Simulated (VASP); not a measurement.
# BP (F-43m) in VASP: dielectric tensor with r2SCAN

Aim: the dielectric tensor of BP with r2SCAN.

Program: VASP 6.6.1. These are calculated values, not measurements. Logs are shortened: lines on timing, memory, paths and dates and some standing lists are left out, and cuts for length are marked.

## Step 1: The cell of the first run

Symmetry: F-43m, No. 216, cubic system. The conventional cell has a = 4.537 Å, b = 4.537 Å, c = 4.537 Å, α = 90.00°, β = 90.00°, γ = 90.00°. Within 2.6 Å of B (site symmetry -43m) lie 4 P at 1.96 Å. P (site symmetry -43m) has 4 B at 1.96 Å within 2.6 Å.

## Step 2: Dielectric tensor, r2SCAN

INCAR reads:

```
SYSTEM = BP
PREC     = Accurate       ! precision mode
ENCUT    = 520            ! plane-wave cutoff, eV
EDIFF    = 1E-8           ! SCF threshold, eV
ISMEAR   = 0              ! smearing method
SIGMA    = 0.01           ! smearing width, eV
LREAL    = .False.        ! projectors in reciprocal space
LASPH    = .True.         ! aspherical terms in the spheres
NELM     = 100            ! most SCF steps
ALGO     = Normal         ! electronic algorithm
ISIF     = 2              ! what is computed and relaxed
LWAVE    = .False.        ! write WAVECAR
LCHARG   = .False.        ! write CHGCAR
METAGGA  = R2SCAN         ! meta-GGA
LMIXTAU  = .True.       
LCALCEPS = .True.
```

KPOINTS reads:

```
regular mesh
0
Gamma
  8 8 8
  0 0 0
```

POSCAR reads:

```
BP
1.0
    0.0000000000      2.2683156724      2.2683156724
    2.2683156724      0.0000000000      2.2683156724
    2.2683156724      2.2683156724      0.0000000000
B P
1 1
Direct
    0.0000000000      0.0000000000      0.0000000000
    0.2500000000      0.2500000000      0.2500000000
```

Potentials or basis: VASP PAW PBE potentials, release 64 (B, P).

On the command line:

```sh
cat potpaw_PBE.64/B/POTCAR potpaw_PBE.64/P/POTCAR > POTCAR
mpirun -np 1 vasp_std > vasp.out
```

OUTCAR:

```text
SYSTEM = BP
   PREC = Accurate
   ENCUT = 520
   EDIFF = 1E-8
   ISMEAR = 0
   LREAL = .False.
   LASPH = .True.
   NELM = 100
   ISIF = 2
   METAGGA = R2SCAN

 ion  position               nearest neighbor table
   1  0.000  0.000  0.000-   2 1.96   2 1.96   2 1.96   2 1.96
   2  0.250  0.250  0.250-   1 1.96   1 1.96   1 1.96   1 1.96

  LATTYP: Found a face centered cubic cell.
 ALAT       =     4.5366313448

  Lattice vectors:

 A1 = (   0.0000000000,   2.2683156724,   2.2683156724)
 A2 = (   2.2683156724,   0.0000000000,   2.2683156724)
 A3 = (   2.2683156724,   2.2683156724,   0.0000000000)

Analysis of symmetry for initial positions (statically):
=====================================================================
 Subroutine PRICEL returns:
 Original cell was already a primitive cell.

 Routine SETGRP: Setting up the symmetry group for a
 face centered cubic supercell.

 Subroutine GETGRP returns: Found 24 space group operations
 (whereof 24 operations were pure point group operations)
 out of a pool of 48 trial point group operations.

The static configuration has the point symmetry T_d .

Analysis of symmetry for dynamics (positions and initial velocities):
=====================================================================
 Subroutine PRICEL returns:
 Original cell was already a primitive cell.

 Routine SETGRP: Setting up the symmetry group for a
 face centered cubic supercell.

 Subroutine GETGRP returns: Found 24 space group operations
 (whereof 24 operations were pure point group operations)
 out of a pool of 48 trial point group operations.

The dynamic configuration has the point symmetry T_d .

 Subroutine INISYM returns: Found 24 space group operations
 (whereof 24 operations are pure point group operations),
 and found     1 'primitive' translations

----------------------------------------------------------------------------------------

                                     Primitive cell

  volume of cell :      23.3421

  direct lattice vectors                    reciprocal lattice vectors
     0.000000000  2.268315672  2.268315672    -0.220427873  0.220427873  0.220427873
     2.268315672  0.000000000  2.268315672     0.220427873 -0.220427873  0.220427873
     2.268315672  2.268315672  0.000000000     0.220427873  0.220427873 -0.220427873

  length of vectors
     3.207882788  3.207882788  3.207882788     0.381792276  0.381792276  0.381792276

  position of ions in fractional coordinates (direct lattice)
     0.000000000  0.000000000  0.000000000
     0.250000000  0.250000000  0.250000000

  ion indices of the primitive-cell ions
   primitive index   ion index
                 1           1
                 2           2

----------------------------------------------------------------------------------------

 KPOINTS: regular mesh

Automatic generation of k-mesh.
 Grid dimensions read from file:
 generate k-points for:    8    8    8

 Generating k-lattice:

  Cartesian coordinates                     Fractional coordinates (reciprocal lattice)
    -0.027553484  0.027553484  0.027553484     0.125000000  0.000000000  0.000000000
     0.027553484 -0.027553484  0.027553484     0.000000000  0.125000000  0.000000000
     0.027553484  0.027553484 -0.027553484     0.000000000  0.000000000  0.125000000

  Length of vectors
     0.047724035  0.047724035  0.047724035

  Shift w.r.t. Gamma in fractional coordinates (k-lattice)
     0.000000000  0.000000000  0.000000000

 Subroutine IBZKPT returns following result:
 ===========================================

 Found     29 irreducible k-points:

 Following reciprocal coordinates:
            Coordinates               Weight
  0.000000  0.000000  0.000000      1.000000
  0.125000  0.000000  0.000000      8.000000
  0.250000  0.000000  0.000000      8.000000
  0.375000  0.000000  0.000000      8.000000
  0.500000  0.000000  0.000000      4.000000
  0.125000  0.125000  0.000000      6.000000
[... 16 lines left out ...]
  0.500000  0.250000  0.125000     48.000000
 -0.375000  0.250000  0.125000     24.000000
 [... further k-points ...]
   k-points           NKPTS =     29   k-points in BZ     NKDIM =     29   number of bands    NBANDS=      8
   number of dos      NEDOS =    301   number of ions     NIONS =      2
   total plane-waves  NPLWV =  13824
   dimension x,y,z NGX =    24 NGY =   24 NGZ =   24
   dimension x,y,z NGXF=    48 NGYF=   48 NGZF=   48
   ions per type =               1   1
   NGX,Y,Z   is equivalent  to a cutoff of  12.44, 12.44, 12.44 a.u.
   NGXF,Y,Z  is equivalent  to a cutoff of  24.88, 24.88, 24.88 a.u.
 SYSTEM =  BP
   PREC   = accura    normal or accurate (medium, high low for compatibility)
   ISTART =      0    job   : 0-new  1-cont  2-samecut
   ICHARG =      2    charge: 1-file 2-atom 10-const
   ISPIN  =      1    spin polarized calculation?
   LNONCOLLINEAR =      F non collinear calculations
   LSORBIT =      F    spin-orbit coupling
   LASPH  =      T    aspherical Exc in radial PAW
   ENCUT  =  520.0 eV  38.22 Ry    6.18 a.u.   5.96  5.96  5.96*2*pi/ulx,y,z
   NELM   =    100;   NELMIN=  2; NELMDL= -5     # of ELM steps
   EDIFF  = 0.1E-07   stopping-criterion for ELM
   LREAL  =      F    real-space projection
   EDIFFG = 0.1E-06   stopping-criterion for IOM
   NSW    =      0    number of steps for IOM
   IBRION =     -1    ionic relax: 0-MD 1-quasi-New 2-CG
   NFREE  =      0    steps in history (QN), initial steepest desc. (CG)
   ISIF   =      2    stress and relaxation
   ISYM   =      2    0-nonsym 1-usesym 2-fastsym
   POTIM  = 0.5000    time-step for ionic-motion
   TEBEG  =    0.0;   TEEND  =   0.0 temperature during run
   PSTRESS=    0.0 pullay stress
   NELECT =       8.0000    total number of electrons
   NUPDOWN=      -1.0000    fix difference up-down
   EMIN   =  10.00;   EMAX   =-10.00  energy-range for DOS
   EFERMI =   0.00;   METHOD = LEGACY
   ISMEAR =     0;   SIGMA  =   0.01  broadening in eV -4-tet -1-fermi 0-gaus
   EFERMI_NEDOS =   21; number of points for ismear=-14 and -15
   IALGO  =     38    algorithm
   IMIX   =      4    mixing-type and parameters
     AMIX     =   0.40;   BMIX     =  1.00
     AMIX_MAG =   1.60;   BMIX_MAG =  1.00
  volume/ion in A,a.u.               =      11.67        78.76
  Fermi-wavevector in a.u.,A,eV,Ry     =   1.145666  2.164995 17.858333  1.312550
  Thomas-Fermi vector in A             =   2.282353
   LORBIT       =      0    0 simple, 1 ext, 2 COOP (PROOUT), +10 PAW based schemes
   METAGGA = R2SCAN    functional components
   LHFCALC =     F    Hartree Fock is set to
   AEXX    =    0.0000 exact exchange contribution
   IVDW    =     0    specifies the selected vdW correction
   LEPSILON=     F    determine dielectric tensor
   LRPA    =     F    only Hartree local field effects (RPA)
   LRPA       =     F
 non-spin polarized calculation
 Gauss-broadening in eV      SIGMA  =   0.01
  energy-cutoff  :      520.00
  volume of cell :       23.34
 maximum number of plane-waves:       638
   NGX = 11   NGY = 11   NGZ = 11

 number of electron       8.0000000 magnetization

 Free energy of the ion-electron system (eV)
  ---------------------------------------------------
  ext. energy  EPLUGINS =         0.00000000
  ---------------------------------------------------
  free energy    TOTEN  =       -17.30956968 eV

  energy without entropy =      -17.30956968  energy(sigma->0) =      -17.30956968

 E-fermi :   7.4537     XC(G=0): -11.5046

 val. band max:        7.4008728671   @ k =   0.0000   0.0000   0.0000
 cond. band min:   10000.0000000000   @ k =   0.0000   0.0000   0.0000
 fundamental gap:   9992.5991271329
 Fermi energy:         7.4537445796

 k-point     1 :       0.0000    0.0000    0.0000
  band No.  band energies     occupation
      1      -8.8673      2.00000
      2       7.4004      2.00000
      3       7.4005      2.00000
      4       7.4009      2.00000
      5   10000.0000      0.00000
      6   10000.0000      0.00000
      7   10000.0000      0.00000
      8   10000.0000      0.00000
[... 243 lines left out ...]
 k-point    24 :      -0.3750    0.2500    0.1250
  band No.  band energies     occupation
      1      -4.6692      2.00000
      2      -1.5139      2.00000
      3       2.6341      2.00000
      4       4.1178      2.00000
      5   10000.0000      0.00000
      6   10000.0000      0.00000
      7   10000.0000      0.00000
      8   10000.0000      0.00000

 [... further k-points ...]

------------------------ aborting loop because EDIFF is reached ----------------------------------------

            Ionic dipole moment: p[ion]=(     5.67079     5.67079     5.67079 ) |e| Angst

 Total electronic dipole moment: p[elc]=(     0.00115     0.00115     0.01099 ) |e| Angst

 MACROSCOPIC STATIC DIELECTRIC TENSOR (including local field effects)
 ------------------------------------------------------
           8.632895     0.000000    -0.000000
           0.000000     8.632895    -0.000000
           0.000000     0.000000     8.632895
 ------------------------------------------------------

 PIEZOELECTRIC TENSOR (including local field effects) (e Angst)
          XX          YY          ZZ          XY          YZ          ZX
  --------------------------------------------------------------------------------
  x     0.00000     0.00000     0.00000    -0.00000     0.09509    -0.00000
  y    -0.00000    -0.00000    -0.00000    -0.00000     0.00000     0.09509
  z    -0.00000    -0.00000    -0.00000     0.09509     0.00000     0.00000

 PIEZOELECTRIC TENSOR (including local field effects) (C/m^2)
          XX          YY          ZZ          XY          YZ          ZX
  --------------------------------------------------------------------------------
  x     0.00000     0.00000     0.00000    -0.00000     0.06527    -0.00000
  y    -0.00000    -0.00000    -0.00000    -0.00000     0.00000     0.06527
  z    -0.00000    -0.00000    -0.00000     0.06527     0.00000     0.00000

 BORN EFFECTIVE CHARGES (including local field effects) (in |e|, cummulative output)
 ---------------------------------------------------------------------------------
 ion    1
    1    -0.44266     0.00000     0.00000
    2    -0.00000    -0.44266     0.00000
    3     0.00000    -0.00000    -0.44266
 ion    2
    1     0.44266     0.00000     0.00000
    2     0.00000     0.44266     0.00000
    3    -0.00000    -0.00000     0.44266

  FORCE on cell =-STRESS in cart. coord.  units (eV):
  Direction    XX          YY          ZZ          XY          YZ          ZX
  --------------------------------------------------------------------------------------
  -------------------------------------------------------------------------------------
  Total       -0.0730471     -0.0730471     -0.0730471      0.0000000      0.0000000      0.0000000
  in kB       -5.0138671     -5.0138671     -5.0138671      0.0000000      0.0000000      0.0000000
  external PRESSURE =      -5.0138671 kB  Pullay stress =       0.0000000 kB

 VOLUME and BASIS-vectors are now :
 -----------------------------------------------------------------------------
  energy-cutoff  :      520.00
  volume of cell :       23.34
      direct lattice vectors                 reciprocal lattice vectors
     0.000000000  2.268315672  2.268315672    -0.220427873  0.220427873  0.220427873
     2.268315672  0.000000000  2.268315672     0.220427873 -0.220427873  0.220427873
     2.268315672  2.268315672  0.000000000     0.220427873  0.220427873 -0.220427873

 POSITION                                       TOTAL-FORCE (eV/Angst)
 -----------------------------------------------------------------------------------
      0.00000      0.00000      0.00000        -0.000000     -0.000000     -0.000000
      1.13416      1.13416      1.13416         0.000000      0.000000      0.000000
 -----------------------------------------------------------------------------------
    total drift:                                0.000000      0.000000      0.000000

  FREE ENERGIE OF THE ION-ELECTRON SYSTEM (eV)
  ---------------------------------------------------
  free  energy   TOTEN  =       -17.3095696808 eV

  energy  without entropy=      -17.3095696808  energy(sigma->0) =      -17.30956968
```

It took 12 min on 1 thread of Intel Xeon Platinum 8488C (Sapphire Rapids), shared host; peak memory 0.26 GiB.

Results:

```yaml
Band_gap_on_the_k_mesh: 1.48 eV (least direct gap 3.64 eV)
Electronic_dielectric_tensor_diagonal: 8.63
Born_charges_mean_of_the_diagonal: B -0.44; P +0.44 e
```

Electronic dielectric tensor:
```
8.63 0.00 0.00
0.00 8.63 0.00
0.00 0.00 8.63
```

Born effective charge tensors (e):
atom 1, B
```
-0.44  0.00  0.00
 0.00 -0.44  0.00
 0.00  0.00 -0.44
```
atom 2, P
```
0.44 0.00 0.00
0.00 0.44 0.00
0.00 0.00 0.44
```

Dipole moments of the cell (e·Å, modulo the quantum; the electronic one includes what the last applied field induces): ionic 5.671, 5.671, 5.671; electronic 0.001, 0.001, 0.011

Caveat: the PAW data sets were made with another functional, which shifts forces and pressure a little. A k mesh can miss the band edges.

Where the log of VASP gives a gap of about 10000 eV, its empty bands hold a placeholder energy. The results here don't use that gap.

Checking the settings:

The output of the VASP run above holds a warning:

```
One or more components of EFIELD_PEAD are too large for comfort. In
all probability, you are too near to the onset of Zener tunneling.
Possible SOLUTIONS:
) Choose a smaller electric field.
) Use a less dense grid of k-points.
```

The finite field is too strong for this gap and k mesh. Near the onset of Zener tunnelling the polarised state is no longer stable, and the response needn't be linear. A weaker field also needs a tight EDIFF, as the signal shrinks with it.

So the calculation was run again with this line in the INCAR, all else as before:

```
EFIELD_PEAD = 0.002 0.002 0.002
```

The warning no longer appears.

|  | first run | second run |
| --- | --- | --- |
| electronic dielectric constant, mean of the diagonal | 8.63 | 8.54 |
| largest Born charge in size, mean of the diagonal (e) | 0.44 | 0.44 |

With the change the dielectric constant falls by 0.09 (1.0 %). The weaker field's signal is nearer the noise of the electronic convergence, so the difference is a guide to the uncertainty rather than a correction.

Both runs used VASP 6.6.1, the later one in a build with local bug fixes that don't change this comparison. The second took 288 s on one core of an Intel Xeon 6975P-C, on a shared host.
